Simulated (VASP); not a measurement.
# OsBrCl in VASP: further runs

The runs below take OsBrCl through relaxation of cell and atoms, with PBE, PBEsol, LDA.

All numbers are computed with VASP 6.6.1; they aren't measurements. Logs are shortened: lines on timing, memory, paths and dates and some standing lists are left out, and cuts for length are marked.

## (1) The cell of the first run

The cell holds a slab with vacuum, 3 atoms: a = 3.757 Å, b = 3.757 Å, c = 18.000 Å, α = 90.00°, β = 90.00°, γ = 120.00°.

## (2) Relaxation of cell and atoms, PBE

INCAR

```
SYSTEM = OsBrCl
PREC     = Accurate       ! precision mode
ENCUT    = 600            ! plane-wave cutoff, eV
EDIFF    = 1E-7           ! SCF threshold, eV
ISMEAR   = -1             ! smearing method
SIGMA    = 0.02           ! smearing width, eV
LREAL    = .False.        ! projectors in reciprocal space
LASPH    = .True.         ! aspherical terms in the spheres
NELM     = 100            ! most SCF steps
ALGO     = Normal         ! electronic algorithm
ISIF     = 3              ! what is computed and relaxed
LWAVE    = .False.        ! write WAVECAR
LCHARG   = .False.        ! write CHGCAR
LDIPOL   = .True.       
IDIPOL   = 3            
DIPOL    = 0.5 0.5 0.500
GGA      = PE             ! functional
IBRION   = 2              ! ionic algorithm
NSW      = 80             ! ionic steps
EDIFFG   = -0.005         ! ionic threshold
```

KPOINTS

```
regular mesh
0
Gamma
  12 12 1
  0 0 0
```

POSCAR

```
OsBrCl
1.0
    3.7568684400      0.0000000000      0.0000000000
   -1.8784342200      3.2535435077      0.0000000000
    0.0000000000      0.0000000000     18.0000000000
Os Cl Br
1 1 1
Direct
    0.0000000000      0.0000000000      0.5000000000
    0.3333333333      0.6666666667      0.5848088063
    0.6666666667      0.3333333333      0.4151911937
```

Potentials or basis: VASP PAW PBE potentials, release 64 (Os, Cl, Br).

Command:

```console
$ cat potpaw_PBE.64/Os/POTCAR potpaw_PBE.64/Cl/POTCAR potpaw_PBE.64/Br/POTCAR > POTCAR
$ mpirun -np 1 vasp_std > vasp.out
```

OUTCAR:

```text
SYSTEM = OsBrCl
   PREC = Accurate
   ENCUT = 600
   EDIFF = 1E-7
   ISMEAR = -1
   LREAL = .False.
   LASPH = .True.
   NELM = 100
   ISIF = 3
   GGA = PE
   IBRION = 2
   NSW = 80
   EDIFFG = -0.005

 ion  position               nearest neighbor table
   1  0.000  0.000  0.500-   2 2.65   3 2.65   2 2.65   3 2.65   3 2.65   2 2.65
   2  0.333  0.667  0.585-   1 2.65   1 2.65   1 2.65
   3  0.667  0.333  0.415-   1 2.65   1 2.65   1 2.65

  LATTYP: Found a hexagonal cell.
 ALAT       =     3.7568684400
 C/A-ratio  =     4.7912244699

  Lattice vectors:

 A1 = (   3.7568684400,   0.0000000000,   0.0000000000)
 A2 = (  -1.8784342200,   3.2535435077,   0.0000000000)
 A3 = (   0.0000000000,   0.0000000000,  18.0000000000)

Analysis of symmetry for initial positions (statically):
=====================================================================
 Subroutine PRICEL returns:
 Original cell was already a primitive cell.

 Routine SETGRP: Setting up the symmetry group for a
 hexagonal supercell.

 Subroutine GETGRP returns: Found  6 space group operations
 (whereof  6 operations were pure point group operations)
 out of a pool of 24 trial point group operations.

The static configuration has the point symmetry C_3v.

Analysis of symmetry for dynamics (positions and initial velocities):
=====================================================================
 Subroutine PRICEL returns:
 Original cell was already a primitive cell.

 Routine SETGRP: Setting up the symmetry group for a
 hexagonal supercell.

 Subroutine GETGRP returns: Found  6 space group operations
 (whereof  6 operations were pure point group operations)
 out of a pool of 24 trial point group operations.

The dynamic configuration has the point symmetry C_3v.

 Subroutine INISYM returns: Found  6 space group operations
 (whereof  6 operations are pure point group operations),
 and found     1 'primitive' translations

----------------------------------------------------------------------------------------

                                     Primitive cell

  volume of cell :     220.0164

  direct lattice vectors                    reciprocal lattice vectors
     3.756868440  0.000000000  0.000000000     0.266179137  0.153678597  0.000000000
    -1.878434220  3.253543508  0.000000000     0.000000000  0.307357193  0.000000000
     0.000000000  0.000000000 18.000000000     0.000000000  0.000000000  0.055555556

  length of vectors
[... 111 lines left out ...]
  energy-cutoff  :      600.00
  volume of cell :      220.02
 maximum number of plane-waves:      7386
 NGX is ok and might be reduce to    30
   NGX = 15   NGY = 15   NGZ = 71

--------------------------------------- Ionic step        1  -------------------------------------------

 number of electron      22.0000002 magnetization

 Free energy of the ion-electron system (eV)
  ---------------------------------------------------
  ext. energy  EPLUGINS =         0.00000000
  ---------------------------------------------------
  free energy    TOTEN  =       -13.07288662 eV

  energy without entropy =      -13.07288662  energy(sigma->0) =      -13.07288662

------------------------ aborting loop because EDIFF is reached ----------------------------------------

  FORCE on cell =-STRESS in cart. coord.  units (eV):
  Direction    XX          YY          ZZ          XY          YZ          ZX
  --------------------------------------------------------------------------------------
  -------------------------------------------------------------------------------------
  Total       -3.9318985     -3.9318985     -6.7595532      0.0000000      0.0000000      0.0000000
  in kB      -28.6324009    -28.6324009    -49.2236102      0.0000000      0.0000000      0.0000000
  external PRESSURE =     -35.4961373 kB  Pullay stress =       0.0000000 kB
[... 96 lines left out ...]
  energy  without entropy=      -13.7058410538  energy(sigma->0) =      -13.70584105

 dipolmoment           0.000000      0.000000      0.044340 electrons x Angstroem

[... ionic steps 4 to 12 ...]

--------------------------------------- Ionic step       13  -------------------------------------------

 number of electron      22.0000000 magnetization

------------------------ aborting loop because EDIFF is reached ----------------------------------------
[... 73 lines left out ...]
 number of electron      22.0000000 magnetization

 dipolmoment          -0.000000      0.000000      0.043593 electrons x Angstroem

 Free energy of the ion-electron system (eV)
  ---------------------------------------------------
  ext. energy  EPLUGINS =         0.00000000
  ---------------------------------------------------
  free energy    TOTEN  =       -13.86871814 eV

  energy without entropy =      -13.86871814  energy(sigma->0) =      -13.86871814

 E-fermi :  -0.9188     XC(G=0):  -3.9477

 val. band max:       -1.3937338575   @ k =   0.1667   0.0833   0.0000
 cond. band min:      -0.1236730386   @ k =   0.2500   0.0000   0.0000
 fundamental gap:      1.2700608189
 Fermi energy:        -0.9187593450

 k-point     1 :       0.0000    0.0000    0.0000
  band No.  band energies     occupation
      1     -19.0950      2.00000
      2     -17.8440      2.00000
      3      -8.0779      2.00000
      4      -7.7500      2.00000
      5      -7.7500      2.00000
      6      -5.1003      2.00000
      7      -5.0248      2.00000
      8      -5.0248      2.00000
      9      -2.7632      2.00000
     10      -2.7632      2.00000
     11      -1.7118      2.00000
     12       0.8471      0.00000
     13       0.8471      0.00000
     14       1.4864      0.00000
[... 313 lines left out ...]
      4      -7.8665      2.00000
      5      -7.7637      2.00000
      6      -6.2326      2.00000
      7      -6.1820      2.00000
      8      -6.1401      2.00000
      9      -2.3655      2.00000
     10      -1.7075      2.00000
     11      -1.6418      2.00000
     12       0.1935      0.00000
     13       0.4203      0.00000
     14       3.8427      0.00000
     15       5.5210      0.00000

------------------------ aborting loop because EDIFF is reached ----------------------------------------

 vacuum level on the upper side and lower side of the slab       (xc-potential included)         0.306        -0.323

  FORCE on cell =-STRESS in cart. coord.  units (eV):
  Direction    XX          YY          ZZ          XY          YZ          ZX
  --------------------------------------------------------------------------------------
  -------------------------------------------------------------------------------------
  Total        0.0021026      0.0021026      0.0010872      0.0000000     -0.0000000      0.0000000
  in kB        0.0175750      0.0175750      0.0090878      0.0000000     -0.0000000      0.0000000
  external PRESSURE =       0.0147460 kB  Pullay stress =       0.0000000 kB
[... 18 lines left out ...]
  FREE ENERGIE OF THE ION-ELECTRON SYSTEM (eV)
  ---------------------------------------------------
  free  energy   TOTEN  =       -13.8687181380 eV

  energy  without entropy=      -13.8687181380  energy(sigma->0) =      -13.86871814

 reached required accuracy - stopping structural energy minimisation

 vacuum level on the upper side and lower side of the slab         3.403         2.756
```

Wall time 43 min (1 thread of Intel Xeon 8259CL, shared host); peak memory 0.45 GiB.

Results:

* Free energy: -13.8687 eV
* Relaxed cell: a = 3.753 Å, b = 3.753 Å, c = 15.714 Å, α = 90.00°, β = 90.00°, γ = 120.00°
* Space group after relaxing (to 0.1 Å): P3m1 (No. 156)
* Energy gained by relaxing: 265.3 meV/atom
* Ionic steps: 15
* Band gap on the k mesh: 1.27 eV

Forces on the atoms (eV/Å):
```
Os   0.000  0.000 -0.002
Cl   0.000  0.000  0.003
Br   0.000  0.000 -0.001
```

Step by step:
| step | energy change (eV) | largest force (eV/Å) | pressure (GPa) | volume (Å³) |
| --- | --- | --- | --- | --- |
| 1 | 0.0000 | 2.4335 | -3.55 | 220.02 |
| 2 | -0.3795 | 1.5432 | 5.44 | 172.09 |
| 3 | -0.6330 | 0.5644 | 0.58 | 188.06 |
| 4 | -0.6335 | 0.5097 | 0.72 | 187.43 |
| 5 | -0.7551 | 0.3703 | 0.30 | 190.38 |
| 6 | -0.7851 | 0.4468 | -0.03 | 192.50 |
| 7 | -0.7948 | 0.1154 | -0.11 | 192.44 |
| 8 | -0.7954 | 0.0258 | -0.13 | 192.41 |
| 9 | -0.7950 | 0.0841 | 0.21 | 190.71 |
| 10 | -0.7958 | 0.0231 | 0.01 | 191.71 |
| 11 | -0.7958 | 0.0090 | 0.00 | 191.70 |
| 12 | -0.7958 | 0.0094 | 0.00 | 191.69 |
| 13 | -0.7958 | 0.0073 | 0.00 | 191.69 |
| 14 | -0.7958 | 0.0071 | 0.00 | 191.70 |
| 15 | -0.7958 | 0.0027 | 0.00 | 191.67 |

Final structure:
```
Os Cl Br
1.0
     3.75293    0.00000    0.00000
    -1.87646    3.25013    0.00000
     0.00000    0.00000   15.71423
Os Cl Br
1 1 1
Direct
  0.00000 0.00000 0.50111
  0.33333 0.66667 0.57676
  0.66667 0.33333 0.42213
```

Caveat: the relaxation moved the vacuum too, so the length across it says nothing of the material; spin-orbit coupling is left out, which moves the levels of the heavy elements.

## (3) Relaxation of cell and atoms, PBEsol

This run uses another cell than the first one.

INCAR

```
SYSTEM = OsBrCl
PREC = Accurate
ENCUT = 600
EDIFF = 1E-6
ISMEAR = -1
SIGMA = 0.02
LREAL = .FALSE.
LASPH = .TRUE.
NELM = 80
ALGO = Normal
ISIF = 3
LWAVE = .FALSE.
LCHARG = .FALSE.
LDIPOL = .TRUE.
IDIPOL = 3
DIPOL = 0.5 0.5 0.301
GGA = PS
IBRION = 2
NSW = 80
EDIFFG = -0.005
```

KPOINTS

```
Automatic mesh
0
G
  12 12 1
  0 0 0
```

POSCAR

```
OsBrCl
1.0
    3.7495462297      0.0000000000      0.0000000000
   -1.8747731148      3.2472022876      0.0000000000
    0.0000000000      0.0000000000     29.9062340536
Os Cl Br
1 1 1
Direct
    0.0000000000      0.0000000000      0.3015519955
    0.3333333333      0.6666666667      0.3411622137
    0.6666666667      0.3333333333      0.2601075888
```

Potentials or basis: VASP PAW PBE potentials, release 64 (Os, Cl, Br).

Command:

```console
$ cat potpaw_PBE.64/Os/POTCAR potpaw_PBE.64/Cl/POTCAR potpaw_PBE.64/Br/POTCAR > POTCAR
$ mpirun -np 1 vasp_std > vasp.out
```

OUTCAR:

```text
SYSTEM = OsBrCl
   PREC = Accurate
   ENCUT = 600
   EDIFF = 1E-6
   ISMEAR = -1
   LREAL = .FALSE.
   LASPH = .TRUE.
   NELM = 80
   ISIF = 3
   GGA = PS
   IBRION = 2
   NSW = 80
   EDIFFG = -0.005

 ion  position               nearest neighbor table
   1  0.000  0.000  0.302-   2 2.47   2 2.47   2 2.47   3 2.49   3 2.49   3 2.49
   2  0.333  0.667  0.341-   1 2.47   1 2.47   1 2.47
   3  0.667  0.333  0.260-   1 2.49   1 2.49   1 2.49

  LATTYP: Found a hexagonal cell.
 ALAT       =     3.7495462297
 C/A-ratio  =     7.9759608821

  Lattice vectors:

 A1 = (   3.7495462297,   0.0000000000,   0.0000000000)
 A2 = (  -1.8747731148,   3.2472022876,   0.0000000000)
 A3 = (   0.0000000000,   0.0000000000,  29.9062340536)
[... 494 lines left out ...]
      4      -9.4374      2.00000
      5      -9.4374      2.00000
      6      -6.5694      2.00000
      7      -6.4503      2.00000
      8      -6.4503      2.00000
      9      -4.2962      2.00000
     10      -4.2962      2.00000
     11      -3.1136      2.00000
     12      -0.4143      0.00000
     13      -0.4143      0.00000
     14       0.1988      0.00000
[... 313 lines left out ...]
      4      -9.5325      2.00000
      5      -9.4401      2.00000
      6      -7.7705      2.00000
      7      -7.7238      2.00000
      8      -7.6580      2.00000
      9      -3.8665      2.00000
     10      -3.1319      2.00000
     11      -3.0277      2.00000
     12      -1.1659      0.00000
     13      -0.8826      0.00000
     14       2.6488      0.00000
     15       4.2256      0.00000

------------------------ aborting loop because EDIFF is reached ----------------------------------------

 vacuum level on the upper side and lower side of the slab       (xc-potential included)         0.261        -0.358

  FORCE on cell =-STRESS in cart. coord.  units (eV):
  Direction    XX          YY          ZZ          XY          YZ          ZX
  --------------------------------------------------------------------------------------
  -------------------------------------------------------------------------------------
  Total       -0.0017940     -0.0017940     -0.0101785     -0.0000000      0.0000000     -0.0000000
  in kB       -0.0081439     -0.0081439     -0.0462054     -0.0000000      0.0000000     -0.0000000
  external PRESSURE =      -0.0208311 kB  Pullay stress =       0.0000000 kB
[... 18 lines left out ...]
  FREE ENERGIE OF THE ION-ELECTRON SYSTEM (eV)
  ---------------------------------------------------
  free  energy   TOTEN  =       -15.2540753952 eV

  energy  without entropy=      -15.2540753952  energy(sigma->0) =      -15.25407540

 reached required accuracy - stopping structural energy minimisation

 vacuum level on the upper side and lower side of the slab         1.934         1.306
```

OSZICAR:

```text
N       E                     dE             d eps       ncg     rms          rms(c)
DAV:   1     0.206269245189E+03    0.20627E+03   -0.72232E+03   570   0.113E+03
DAV:   2     0.190507329135E+02   -0.18722E+03   -0.18274E+03  1041   0.199E+02
DAV:   3    -0.146774129933E+02   -0.33728E+02   -0.33364E+02   802   0.107E+02
DAV:   4    -0.155098384918E+02   -0.83243E+00   -0.83037E+00   745   0.217E+01
[... 85 lines left out ...]
       N       E                     dE             d eps       ncg     rms          rms(c)
DAV:   1    -0.152540824625E+02   -0.95014E-05   -0.29161E-04   717   0.122E-01    0.205E-02
DAV:   2    -0.152540767224E+02    0.57401E-05   -0.11311E-05   731   0.283E-02    0.150E-02
DAV:   3    -0.152540753553E+02    0.13671E-05   -0.36264E-06   689   0.123E-02    0.644E-03
DAV:   4    -0.152540753952E+02   -0.39937E-07   -0.37845E-07   530   0.538E-03
   9 F= -.15254075E+02 E0= -.15254075E+02  d E =-.225779E-05
```

Run time: 26 min. Hardware: 1 thread of Intel Xeon 8259CL, shared host; peak memory 0.66 GiB.

Results:

| Quantity | Value |
| --- | --- |
| Free energy | -15.2541 eV |
| Relaxed cell | a = 3.704 Å, b = 3.704 Å, c = 29.698 Å, α = 90.00°, β = 90.00°, γ = 120.00° |
| Space group after relaxing (to 0.1 Å) | P3m1 (No. 156) |
| Energy gained by relaxing | 9.7 meV/atom |
| Ionic steps | 9 |
| Band gap on the k mesh | 1.26 eV (least direct gap 1.27 eV) |

The path:
| step | energy change (eV) | largest force (eV/Å) | pressure (GPa) | volume (Å³) |
| --- | --- | --- | --- | --- |
| 1 | 0.0000 | 0.4592 | -0.67 | 364.12 |
| 2 | 0.0384 | 0.9242 | 1.21 | 337.86 |
| 3 | -0.0288 | 0.0785 | -0.01 | 353.30 |
| 4 | -0.0288 | 0.0814 | 0.00 | 353.09 |
| 5 | -0.0290 | 0.0258 | 0.01 | 352.92 |
| 6 | -0.0291 | 0.0032 | 0.01 | 352.85 |
| 7 | -0.0291 | 0.0032 | 0.01 | 352.84 |
| 8 | -0.0291 | 0.0065 | -0.01 | 353.04 |
| 9 | -0.0291 | 0.0020 | 0.00 | 352.94 |

Final structure:
```
CELL_PARAMETERS angstrom
3.70446 0.00000 0.00000
-1.85223 3.20816 0.00000
0.00000 0.00000 29.69754
ATOMIC_POSITIONS crystal
Os 0.00000 0.00000 0.30169
Cl 0.33333 0.66667 0.34082
Br 0.66667 0.33333 0.26031
```

Levels at points of the mesh, in eV from the valence-band top:
| k point | band 9 | band 10 | band 11 | band 12 | band 13 | band 14 |
| --- | --- | --- | --- | --- | --- | --- |
| (0.00, 0.00, 0.00) | -1.53 | -1.53 | -0.35 | 2.35 | 2.35 | 2.97 |
| (0.50, 0.00, 0.00) | -1.39 | -0.66 | -0.61 | 2.18 | 2.28 | 4.40 |

Caveat: the relaxation moved the vacuum too, so the length across it says nothing of the material; the PAW data sets were made with another functional, which shifts forces and pressure a little; spin-orbit coupling is left out, which moves the levels of the heavy elements.

## (4) Relaxation of cell and atoms, LDA

This run uses another cell than the first one.

INCAR

```
PREC = Accurate
ENCUT = 600
EDIFF = 1E-6
ISMEAR = -1
SIGMA = 0.02
LREAL = False
LASPH = True
NELM = 60
ALGO = Normal
ISIF = 3
LWAVE = False
LCHARG = False
LDIPOL = True
IDIPOL = 3
DIPOL = 0.5 0.5 0.301
GGA = CA
IBRION = 2
NSW = 80
EDIFFG = -0.005
```

KPOINTS

```
Automatic mesh
0
Gamma
  12 12 1
```

POSCAR is that of step 3.

Potentials or basis: VASP PAW LDA potentials, release 64 (Os, Cl, Br).

Command:

```console
$ cat potpaw_LDA.64/Os/POTCAR potpaw_LDA.64/Cl/POTCAR potpaw_LDA.64/Br/POTCAR > POTCAR
$ mpirun -np 1 vasp_std > vasp.out
```

Wall time 22 min (1 thread of Intel Xeon 8259CL, shared host); peak memory 0.52 GiB.

Results (log left out):

| Quantity | Value |
| --- | --- |
| Free energy | -16.2389 eV |
| Relaxed cell | a = 3.679 Å, b = 3.679 Å, c = 29.589 Å, α = 90.00°, β = 90.00°, γ = 120.00° |
| Space group after relaxing (to 0.1 Å) | P3m1 (No. 156) |
| Energy gained by relaxing | 24.2 meV/atom |
| Ionic steps | 6 |
| Largest force after relaxing | 0.003 eV/Å |
| Band gap on the k mesh | 1.21 eV (least direct gap 1.22 eV) |

Forces in eV/Å, atoms in the order of the input:
```
Os   0.000  0.000  0.001
Cl   0.000  0.000 -0.003
Br   0.000  0.000  0.002
```

Step by step:
| step | energy change (eV) | largest force (eV/Å) | pressure (GPa) | volume (Å³) |
| --- | --- | --- | --- | --- |
| 1 | 0.0000 | 0.7111 | -1.07 | 364.12 |
| 2 | 0.1194 | 1.6756 | 2.26 | 323.15 |
| 3 | -0.0714 | 0.1472 | -0.03 | 347.54 |
| 4 | -0.0714 | 0.1519 | 0.00 | 347.22 |
| 5 | -0.0724 | 0.0441 | 0.00 | 346.96 |
| 6 | -0.0725 | 0.0034 | 0.00 | 346.85 |

Final structure:
```
CELL_PARAMETERS angstrom
3.67910 0.00000 0.00000
-1.83955 3.18620 0.00000
0.00000 0.00000 29.58908
ATOMIC_POSITIONS crystal
Os 0.00000 0.00000 0.30182
Cl 0.33333 0.66667 0.34061
Br 0.66667 0.33333 0.26039
```

Levels at points of the mesh, in eV from the valence-band top:
```csv
k point,band 9,band 10,band 11,band 12,band 13,band 14
"(0.00, 0.00, 0.00)",-1.61,-1.61,-0.34,2.38,2.38,2.93
"(0.50, 0.00, 0.00)",-1.44,-0.70,-0.66,2.20,2.29,4.39
```

Caveat: the relaxation moved the vacuum too, so the length across it says nothing of the material; spin-orbit coupling is left out, which moves the levels of the heavy elements.

## (5) Overview

```tsv
level	potentials or basis	cell	gap on the mesh (eV)	relaxed volume (Å³/atom)
PBE	VASP PAW PBE potentials, release 64 (Os, Cl, Br)	relaxed from a = 3.757, b = 3.757, c = 18.000 Å, angles 90.0, 90.0, 120.0°, 3 atoms, atomic positions A	1.27	63.89
PBEsol	VASP PAW PBE potentials, release 64 (Os, Cl, Br)	relaxed from a = 3.750, b = 3.750, c = 29.906 Å, angles 90.0, 90.0, 120.0°, 3 atoms, atomic positions B	1.26	117.65
LDA	VASP PAW LDA potentials, release 64 (Os, Cl, Br)	relaxed from a = 3.750, b = 3.750, c = 29.906 Å, angles 90.0, 90.0, 120.0°, 3 atoms, atomic positions B	1.21	115.62
```

Alike in all rows: task relaxation of cell and atoms; no spin polarisation; k mesh 12 × 12 × 1; cutoff (eV) 600; smearing fermi-dirac 0.02 eV.

Caveats: the relaxation moved the vacuum too, so the length across it says nothing of the material; spin-orbit coupling is left out, which moves the levels of the heavy elements; the PAW data sets were made with another functional, which shifts forces and pressure a little (at least some runs).

Total energies depend on the potentials used, so only differences within one code and one set of settings carry meaning.

Refining the calculation:

There is a fault in the input of some of the VASP runs behind these results. ISIF = 3 relaxes the whole cell, including the vector across the vacuum. That length has no physical value to relax to, so the relaxed volume means nothing, and if the vacuum shrinks the periodic images begin to interact. Only the in-plane vectors should relax.

Each run in the table below was done again with the change shown and all else as before. No other runs are compared here.

| run | change | quantity | first run | second run |
| --- | --- | --- | --- | --- |
| OsBrCl, PBE, 12×12×1 mesh | third vector fixed | length of the vector across the vacuum (Å) | 15.714 | 18.000 |
| OsBrCl, LDA, 12×12×1 mesh | third vector fixed | length of the vector across the vacuum (Å) | 29.589 | 29.906 |

The first runs' lengths across the vacuum, and their volumes, are artefacts of the relaxation.

All runs used VASP 6.6.1, the later ones in a build with local bug fixes that don't change this comparison. The second runs took 11 min to 24 min each on one core of an Intel Xeon, on a shared host.
